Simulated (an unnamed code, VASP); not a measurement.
# Cross-check of HfO2 between VASP and the unnamed code, part 2 of 3

One calculation is typed for both programs; each brings its own data sets. How far apart do they land? The cell is taken from a series of runs on this material, whose earlier steps may have relaxed, scaled, displaced or heated it; both programs get it as it stands.

VASP 6.6.1 and the unnamed code.

So far: The starting structure; VASP: zone-centre phonons, PBE, pair 1.

## (3) the unnamed code: zone-centre phonons, PBE, pair 1

Level of this step: the unnamed code beside VASP: Kohn-Sham DFT, plane waves, PBE (unnamed code).

The unnamed code runs on its PAW soft_1 files.

The same cell, functional and mesh now go to the unnamed code, which takes its cutoff from its data sets.

input.yaml

```yaml
crystal:
  lattice:
    - [3.2849071112, 0.0, 0.0]
    - [-1.6424535556, 2.8448130074, 0.0]
    - [0.0, 0.0, 28.308]
  atoms:
    - { symbol: Hf, position: [0.0, 0.0, 0.3532570298] }
    - { symbol: O, position: [0.3333333333, 0.6666666667, 0.3869892922] }
    - { symbol: O, position: [0.6666666667, 0.3333333333, 0.3195247674] }
  periodic: [true, true, false]
kpoints:
  mp_grid: { grid: [9, 9, 1] }
hamiltonian:
  xc: pbe
  pseudopotentials: { kind: paw, paw: { folder: soft_1 } }
scf:
  occupations: { method: fixed }
output:
  eigenvalues: true
phonons:
  method: dfpt
```

Run with:

```
> dft run input.yaml --threads 4 --pin off --max-ram 16384MiB --backend cpu --events-out ev --progress --plain --runs-dir out
```

Numbers of over 12 decimals in the logs are rounded to 6 here.

Output:

```text
Warning: crystal.symmetry: narrowed to the stabiliser of the run's FFT grids — unitary ops 12 → 6. A phonons.method: dfpt run fills in the rows of the dynamical matrix that it does not solve by its symmetry operations, which is exact only for operations that map its FFT grids onto themselves: filled in by any other, the frequencies could depend on the order in which like atoms are typed, or, by more than the grids' own error, on where the crystal sits among the grids' points. Excluded: 6 operations. The run can therefore solve more perturbations, solve them on more k-points, or both, and cost more. [rest of the remark cut]
Engine: dft, aarch64-unknown-linux-gnu
Pseudopotentials: kind: paw
Pseudopotential: Hf, paw, valence charge 26, recommended cutoff 420 eV (normal), soft_1/Hf.paw
Pseudopotential: O, paw, valence charge 6, recommended cutoff 420 eV (normal), soft_1/O.paw
Functional definition: PBE
  parameter kappa = 0.804
  parameter beta = 0.066725
  exchange = pbe_x(kappa = kappa, mu = beta*pi^2/3)
  correlation = pbe_c(beta = beta)
Crystal: 3 atoms, lattice volume = 264.537 Å³
Basis set: ecut = 420 eV, 5255 PW (Γ), exchange–correlation on 48×48×384 points (8 copies of the dense FFT grid, shifted against one another)
Bands: 23, of which v1, the nominal top of the filled ones, is band 19 counted from 1 (18 counted from 0)
Symmetry: 12 space group operations
k-points: 25 of 81 (irreducible under 2 space group operations, time reversal used)
Non-local potential: Hf, projectors of the file, l = 0: 3, l = 1: 2, l = 2: 2, l = 3: 3
Non-local potential: O, projectors of the file, l = 0: 2, l = 1: 2, l = 2: 1
PAW form: soft (Blöchl's): semilocal exchange-correlation on the pseudo side does not see the compensation charge
PAW one-centre angular grid: Hf, 590 points (default); XC on 64 Gauss nodes
PAW one-centre angular grid: O, 110 points (default); XC on 64 Gauss nodes
Initial density: superposition of atomic densities (neutral atoms: chi_scale 0, normalization atom)
Initial wavefunctions: pseudopotential atomic-orbital guess
Functional: x = pbe(κ = 0.804, μ = 0.219515), c = pbe(β = 0.066725)
SCF iter   1: F=—  HF=-16866.015559 eV  |F-HF|=—  |Δ(HF+E_count)|=         —  Δρ=7.29e-2  dr2=1.52e1  ethr=3.10e-3  ⟨swp⟩=6.1  Hψ=2885  notcnv=0  defer=45
preconditioner: auto → none  [insulator: Δε(μ)=7.756 eV  Ē_g=17.942 eV  n_scr=16 (ndim 8)  ℏωp=13.7 eV  f_vac=0.810  ε∞_Penn≈1.6]
SCF iter   2: F=—  HF=-16863.739836 eV  |F-HF|=—  |Δ(HF+E_count)|=    2.28e0  Δρ=6.57e-2  dr2=8.37e0  ethr=3.10e-3  ⟨swp⟩=5.0  Hψ=2066  notcnv=0  defer=37
SCF iter   3: F=—  HF=-16861.870502 eV  |F-HF|=—  |Δ(HF+E_count)|=    1.87e0  Δρ=1.11e-2  dr2=2.86e-1  ethr=3.10e-3  ⟨swp⟩=4.6  Hψ=1835  notcnv=0  defer=47
SCF iter   4: F=—  HF=-16861.843927 eV  |F-HF|=—  |Δ(HF+E_count)|=   2.66e-2  Δρ=4.13e-3  dr2=4.54e-2  ethr=7.51e-4  ⟨swp⟩=3.8  Hψ=1371  notcnv=0  defer=49
SCF iter   5: F=—  HF=-16861.832691 eV  |F-HF|=—  |Δ(HF+E_count)|=   1.12e-2  Δρ=1.31e-3  dr2=6.38e-3  ethr=1.19e-4  ⟨swp⟩=3.0  Hψ=1309  notcnv=0  defer=49
SCF iter   6: F=—  HF=-16861.831033 eV  |F-HF|=—  |Δ(HF+E_count)|=   1.66e-3  Δρ=1.80e-4  dr2=8.32e-5  ethr=1.68e-5  ⟨swp⟩=3.4  Hψ=1300  notcnv=0  defer=49
SCF iter   7: F=—  HF=-16861.831019 eV  |F-HF|=—  |Δ(HF+E_count)|=   1.45e-5  Δρ=1.11e-4  dr2=2.82e-5  ethr=2.19e-7  ⟨swp⟩=4.0  Hψ=1565  notcnv=0  defer=49
SCF iter   8: F=—  HF=-16861.831033 eV  |F-HF|=—  |Δ(HF+E_count)|=   1.45e-5  Δρ=7.61e-5  dr2=2.30e-5  ethr=7.43e-8  ⟨swp⟩=2.8  Hψ=1185  notcnv=0  defer=48
SCF iter   9: F=—  HF=-16861.831033 eV  |F-HF|=—  |Δ(HF+E_count)|=   2.35e-7  Δρ=2.86e-5  dr2=3.12e-6  ethr=6.06e-8  ⟨swp⟩=3.3  Hψ=1159  notcnv=0  defer=47
SCF iter  10: F=—  HF=-16861.831021 eV  |F-HF|=—  |Δ(HF+E_count)|=   1.22e-5  Δρ=3.78e-6  dr2=5.29e-8  ethr=8.22e-9  ⟨swp⟩=2.8  Hψ=1182  notcnv=0  defer=49
SCF iter  11: F=—  HF=-16861.831021 eV  |F-HF|=—  |Δ(HF+E_count)|=   3.02e-8  Δρ=1.33e-6  dr2=5.74e-9  ethr=1.39e-10  ⟨swp⟩=3.8  Hψ=1421  notcnv=0  defer=47
SCF iter  12: F=-16861.831021 eV  HF=-16861.831021 eV  |F-HF|=7.64e-11  |Δ(HF+E_count)|=   1.68e-9  Δρ=7.71e-8  dr2=1.04e-11  ethr=1.00e-12  ⟨swp⟩=20.4  Hψ=7284  notcnv=0
SCF 1 converged in 12 iterations: F = -16861.831021 eV  dr2 = 1.04e-11
  greatest PAW one-centre occupation: 0.999 electrons in one spin orbital (limit 2), on the Hf atom at site 0 (counted from 0), in its partial waves of l = 0
DFPT response loops at Γ: preconditioner auto → none (the input reference at scf.mixing.eps_inf says where Resta's filter doesn't serve); β = 0.50; Broyden in place of MSR1
SCF converged after 12 iterations
Free energy (F): -16861.831021 eV
Harris-Foulkes:  -16861.831021 eV  (|F-HF|=7.64e-11)
Internal energy: -16861.831021 eV  (E = F + TS)
E sigma→0 (E₀):  -16861.831021 eV
Fermi energy:    -7.753349 eV
--- Per-component energies (eV) ---
  E_band       = -815.844372
  E_kinetic    = 739.198033
  E_local      = -94720.861612  (includes V_loc(G=0)·N_el)
  E_nonlocal   = 168.531087
  E_hartree    = 46791.283883
  E_xc         = -408.494138
  E_vxc        = -435.835990  (∫ρ·V_xc dr)
  E_paw        = -8024.991639  (= ΣΔE_a)
  E_vpaw       = -149.444696  (= ΣTr[D̂ρ^β])
  E_aug_tail   = 0.001555  (compensation charges beyond the density's cutoff)
  E_ewald      = 38593.501810
  E_smearing   = -0.000000  (= −TS)
  E_closure    = 0.000000  (closes the sum)
  Σ components = -16861.831021   (vs F -16861.831021, Δ=0.00e0)
--- Band table (eV; the first three rows and the last of 25) ---
  k-point 0: bands = [... 15 lower, -10.8537, -8.3228, -7.9676, -7.9676, -2.6964, -2.6964, -2.4624, -0.5684]
  k-point 1: bands = [... 15 lower, -10.7286, -8.4726, -8.1386, -8.1378, -2.7073, -2.4250, -2.1064, -0.4553]
  k-point 2: bands = [... 15 lower, -10.5059, -9.2192, -8.4844, -7.8654, -2.7626, -1.8124, -1.6437, -0.2046]
  k-point 24: bands = [... 15 lower, -10.1995, -9.1232, -8.9963, -7.8638, -2.4342, -1.9514, -1.2715, 1.0735]
--- Phonons (Γ-DFPT): 6 representative perturbations + reference, on 25 of 81 k-points (Σ response iterations 28) ---
  ASR residual: 2.680e-5 → 0.000e0 eV/Å²; symmetrization residual: 4.195e-6 eV/Å²
  The last average, over the group as it would stand without the narrowing to the FFT grids, took up to 9.252e-6 eV/Å² of the zone centre's force constants
  ASR residual per site (eV/Å²): 1.54e-5 2.68e-5 2.53e-5
  Γ frequencies (cm⁻¹): 0.00 0.00 0.00 240.04 240.04 498.63 498.63 511.64 528.42
  non-analytic LO–TO correction: not included (Born effective charges unavailable; polar crystals: no LO–TO splitting at Γ)
```

Elapsed: 35 s, on 4 threads of Arm Neoverse V1, shared host; peak memory 0.95 GiB.

In the SCF lines HF is the Harris–Foulkes energy and dr2 the Hartree energy of the density residual, in eV; the loop may stop once dr2 is under the threshold and the program's other checks hold. Hψ counts applications of the Hamiltonian.

## (4) Comparison

Known differences besides the potentials themselves: fixed occupations in the unnamed code, narrow Gaussian smearing in VASP; the unnamed code cuts the interaction across the vacuum, VASP repeats the sheet with a dipole correction (LDIPOL); the data sets hold 38 valence electrons in the unnamed code (on its PAW soft_1 files) and 22 in VASP; the cutoff is 420 eV in the unnamed code and 600 eV in VASP. Total energies have different zeros and are not compared.

Compared:

```
                              quantity  unnamed  VASP  difference
frequency 1 of the sorted lists (cm⁻¹)     0.0  -43.3       +43.3
```

That frequency is where the two lists differ most. Here are all the zone-centre modes by rising frequency (cm⁻¹; imaginary ones negative). Three are rigid translations and should lie at zero:

```csv
program,modes
unnamed code,"0.0, 0.0, 0.0, 240.0, 240.0, 498.6, 498.6, 511.6, 528.4"
VASP,"-43.3, -0.2, -0.2, 235.0, 235.0, 469.3, 493.7, 493.7, 528.4"
```

Not compared: the zone-centre modes one by one (VASP has an acoustic mode far from zero). Where the cell holds vacuum, a pressure given here is an average over it and none of the material.

## (5) VASP: zone-centre phonons, PBE, pair 2

Second derivatives magnify differences that forces hide, and they need a tight electronic threshold.

INCAR

```
SYSTEM = HfO2
PREC = Accurate
ENCUT = 600
EDIFF = 1E-08
NELM = 120
ISMEAR = 0
SIGMA = 0.01
LREAL = .FALSE.
ALGO = Normal
GGA = PE
NBANDS = 17
LASPH = .TRUE.
LORBIT = 11
LWAVE = .FALSE.
LCHARG = .FALSE.
ISIF = 2
LDIPOL = .TRUE.
IDIPOL = 3
DIPOL = 0.5 0.5 0.353
LVHAR = .TRUE.
IBRION = 8
GGA_COMPAT = .FALSE.
EFERMI = MIDGAP
NELMDL = -8
KPAR = 2
```

POSCAR

```
HfO2
1.0
    3.3174309440      0.0000000000      0.0000000000
   -1.6587154720      2.8166465420      0.0000000000
    0.0000000000      0.0000000000     28.3080000000
Hf O
1 2
Direct
    0.0000000000      0.0000000000      0.3532570298
    0.3341333239      0.6682666478      0.3869966820
    0.6658666761      0.3317333522      0.3195173776
```

KPOINTS

```
Automatic mesh
0
Gamma
9 9 1
0 0 0
```

PAW data sets: Hf_pv and O (PBE family, release 64).

Run with:

```
> mpirun -np 2 vasp_std
```

Output:

```text
[... set-up lines as in an earlier step ...]
 entering main loop
       N       E                     dE             d eps       ncg     rms          rms(c)
DAV:   1     0.153609955954E+03    0.15361E+03   -0.10636E+04  1058   0.106E+03
DAV:   2    -0.115468032540E+02   -0.16516E+03   -0.15799E+03  1151   0.219E+02
DAV:   3    -0.350864393887E+02   -0.23540E+02   -0.23468E+02  1022   0.871E+01
DAV:   4    -0.355107308466E+02   -0.42429E+00   -0.42311E+00  1264   0.133E+01
[...]
DAV:  28    -0.298126750940E+02   -0.27084E-07    0.64778E-11   881   0.509E-05    0.171E-05
DAV:  29    -0.298126751040E+02   -0.10026E-07    0.17337E-10   812   0.351E-05    0.719E-06
DAV:  30    -0.298126751082E+02   -0.41459E-08    0.21269E-10   857   0.195E-05
   1 F= -.29812675E+02 E0= -.29812675E+02  d E =0.000000E+00
 Linear response reoptimize wavefunctions to high precision
DAV:   1    -0.298126751077E+02    0.44770E-09    0.22409E-10   922   0.715E-06
DAV:   2    -0.298126751077E+02    0.00000E+00    0.22324E-10   786   0.206E-06
 Linear response DOF=           6
 Linear response progress:
[...]
RMM:  10    -0.363848849643E+00   -0.23708E-05   -0.11837E-08  1638   0.360E-04    0.243E-04
RMM:  11    -0.363848265379E+00    0.58426E-06    0.12019E-08  1571   0.248E-04    0.258E-04
RMM:  12    -0.363848264504E+00    0.87494E-09    0.54737E-08  1605   0.144E-04    0.418E-05
 first order change of Fermi-energy   0.88025E+00
 force on displaced ion       2 direction 2 :   0.000  -8.916  -0.388
 Linear response progress:
  Degree of freedom:   6/  6
       N       E                     dE             d eps       ncg     rms          rms(c)
RMM:   1    -0.398334803713E+00   -0.39833E+00    0.25972E-01  2044   0.387E+00
RMM:   2    -0.383267045251E+00    0.15068E-01   -0.10464E-02  1494   0.702E-01    0.695E-01
RMM:   3    -0.383861637619E+00   -0.59459E-03   -0.38348E-03  1454   0.320E-01    0.433E-01
RMM:   4    -0.384964502069E+00   -0.11029E-02   -0.16316E-03  1512   0.227E-01    0.117E-01
[...]
RMM:  25    -0.384789446827E+00   -0.96241E-08   -0.17150E-07  1551   0.151E-04    0.551E-07
RMM:  26    -0.384789453580E+00   -0.67525E-08   -0.16745E-07  1533   0.151E-04    0.220E-07
RMM:  27    -0.384789456440E+00   -0.28597E-08   -0.17079E-07  1485   0.151E-04    0.588E-08
 first order change of Fermi-energy  -0.27593E+01
 force on displaced ion       2 direction 3 :  -0.000  -0.401 -13.243
 Linear response finished
```

From OUTCAR (step 5):

```text
  Total       -2.6400269     -1.2366889     -0.4647233      0.0000000     -0.0147437      0.0000000
  in kB      -15.9909959     -7.4907896     -2.8148908      0.0000000     -0.0893047      0.0000000
  external PRESSURE =      -8.7655588 kB  Pullay stress =       0.0000000 kB

 POSITION                                       TOTAL-FORCE (eV/Angst)
 -----------------------------------------------------------------------------------
      0.00000      0.00000     10.00000         0.000000      0.000000      0.000000
     -0.00000      1.88227     10.95510         0.000000     -0.007641     -0.198086
      1.65872      0.93438      9.04490         0.000000      0.007641      0.198086
 -----------------------------------------------------------------------------------
    total drift:                               -0.000000      0.000003      0.000015

[... 2 further parts left out ...]
```

## (6) the unnamed code: zone-centre phonons, PBE, pair 2

The same cell, functional and mesh now go to the unnamed code, which takes its cutoff from its data sets.

The cell is taken from a series of runs on this material, whose earlier steps may have relaxed, scaled, displaced or heated it; both programs get it as it stands.

input.yaml, the sections that differ from step 3:

```yaml
crystal:
  lattice:
    - [3.317430944, 0.0, 0.0]
    - [-1.658715472, 2.816646542, 0.0]
    - [0.0, 0.0, 28.308]
  atoms:
    - { symbol: Hf, position: [0.0, 0.0, 0.3532570298] }
    - { symbol: O, position: [0.3341333239, 0.6682666478, 0.386996682] }
    - { symbol: O, position: [0.6658666761, 0.3317333522, 0.3195173776] }
  periodic: [true, true, false]
# kpoints, hamiltonian, scf, output, phonons: as in step 3
```

Run with:

```
> dft run input.yaml --threads 4 --pin off --max-ram 16384MiB --backend cpu --events-out ev --progress --plain --runs-dir out
```

Output:

```text
[...]
Crystal: 3 atoms, lattice volume = 264.511 Å³
Basis set: ecut = 420 eV, 5259 PW (Γ), exchange–correlation on 48×48×384 points (8 copies of the dense FFT grid, shifted against one another)
Bands: 23, of which v1, the nominal top of the filled ones, is band 19 counted from 1 (18 counted from 0)
Symmetry: 4 space group operations
[...]
k-point 2: bands = [... 15 lower, -10.4922, -9.2014, -8.5471, -7.8463, -2.7799, -1.8486, -1.6101, -0.1635]
  k-point 24: bands = [... 15 lower, -10.2082, -9.0490, -9.0468, -7.8607, -2.4182, -1.8970, -1.4340, 0.9561]
[...]
ASR residual: 1.587e-4 → 0.000e0 eV/Å²; symmetrization residual: 3.919e-6 eV/Å²
[...]
ASR residual per site (eV/Å²): 1.59e-4 1.29e-4 1.30e-4
  Γ frequencies (cm⁻¹): 0.00 0.00 0.00 227.26 250.82 491.06 505.10 512.14 529.20
[...]
[key lines of the parts left out:]
SCF converged after 11 iterations
Free energy (F): -16861.824113 eV
Fermi energy:    -7.743505 eV
```

The job ended after 55 s (4 threads of Arm Neoverse V1, shared host; peak memory 0.95 GiB).

## (7) Side by side

What differs besides the data sets and the points named for the pairs above, as far as they apply: the data sets hold 38 valence electrons in the unnamed code (on its PAW soft_1 files) and 22 in VASP. Total energies have different zeros and are not compared.

The two programs side by side:

```
                              quantity  unnamed  VASP  difference
frequency 1 of the sorted lists (cm⁻¹)     0.0  -43.6       +43.6
```

That frequency is where the two lists differ most. Here are all the zone-centre modes by rising frequency (cm⁻¹; imaginary ones negative). Three are rigid translations and should lie at zero:

```csv
program,modes
unnamed code,"0.0, 0.0, 0.0, 227.3, 250.8, 491.1, 505.1, 512.1, 529.2"
VASP,"-43.6, -0.1, 0.0, 222.1, 246.5, 470.2, 486.1, 500.4, 529.2"
```

Not compared: the zone-centre modes one by one (VASP has an acoustic mode far from zero). Where the cell holds vacuum, a pressure given here is an average over it and none of the material.

## Rerun: the dipole correction in a response run

The input of VASP's phonon run in step 5 combines linear response (IBRION = 8) with the dipole correction (LDIPOL). VASP doesn't warn of that, but in this version the combination can spoil the modes that move atoms along the normal. The modes show it: a free slab can be moved in any direction at no cost, so three of them must be zero, yet only two lie within 10 cm⁻¹ of zero.

The rerun leaves the dipole correction out. Changes to INCAR:

```diff
-LDIPOL = .TRUE.
-IDIPOL = 3
-DIPOL = 0.5 0.5 0.353
-LVHAR = .TRUE.
-KPAR = 2
+KPAR = 4
```

KPAR shares the k points among the ranks. The runs of the test:

| run | LDIPOL |
| --- | --- |
| first run | on |
| rerun | off |
| finite displacements | on |

The modes in cm⁻¹, with imaginary ones negative and each column sorted, so that a row need not be the same vibration throughout:

| no. | first run | rerun | finite displacements | unnamed code, unchanged |
| --- | --- | --- | --- | --- |
| 1 | -43.6 | -0.2 | -0.1 | 0.0 |
| 2 | -0.1 | 0.0 | 0.0 | 0.0 |
| 3 | 0.0 | 0.0 | 0.0 | 0.0 |
| 4 | 222.1 | 222.1 | 222.4 | 227.3 |
| 5 | 246.5 | 246.8 | 246.8 | 250.8 |
| 6 | 470.2 | 486.1 | 486.2 | 491.1 |
| 7 | 486.1 | 500.4 | 500.7 | 505.1 |
| 8 | 500.4 | 506.9 | 513.1 | 512.1 |
| 9 | 529.2 | 528.0 | 527.8 | 529.2 |

Finite displacements (IBRION = 6) are an independent check, and do work with the dipole correction. Row by row, the rerun and that check differ by at most 6.3 cm⁻¹. Differences are taken before rounding. The first run was on 2 MPI ranks of AMD EPYC 9R45 (Zen 5), shared host. The new runs used another build of VASP 6.6.1, on 4 MPI ranks of AMD EPYC (Zen 4) in a virtual machine, shared host.

Other runs of this study shared this setting, and were rerun too (modes are numbered from the lowest):

| run | quantity | first | rerun |
| --- | --- | --- | --- |
| PBE phonon run, first cell vector 3.285 Å | mode 1 (cm⁻¹) | -43.3 | -0.2 |
|  | mode 6 (cm⁻¹) | 469.3 | 493.7 |

Row by row, the first run and the rerun differ most at no. 1 (-43.6 against -0.2 cm⁻¹), no. 6 (470.2 against 486.1 cm⁻¹) and no. 7 (486.1 against 500.4 cm⁻¹). Row by row, the rerun and the unnamed code differ most at no. 8 (506.9 against 512.1 cm⁻¹). The new values replace the first ones. The other numbers above are still those of the first settings.

(Continued in part 3 of 3.)

[Lines on the potential files, build, host, timing and source positions are cut from VASP's logs without a mark.]

[Logs are printed without paths, hosts, clocks, repeated set-up lines and the standing remarks that a program may print on its own settings, such as how far it seeks lower states.]

[Hosts, paths, dates, database ids (printed as entryN), source tags and the programs' standing remarks are cut or masked in the printed files.]

[VASP runs that did not converge can be left out without a line of their own.]
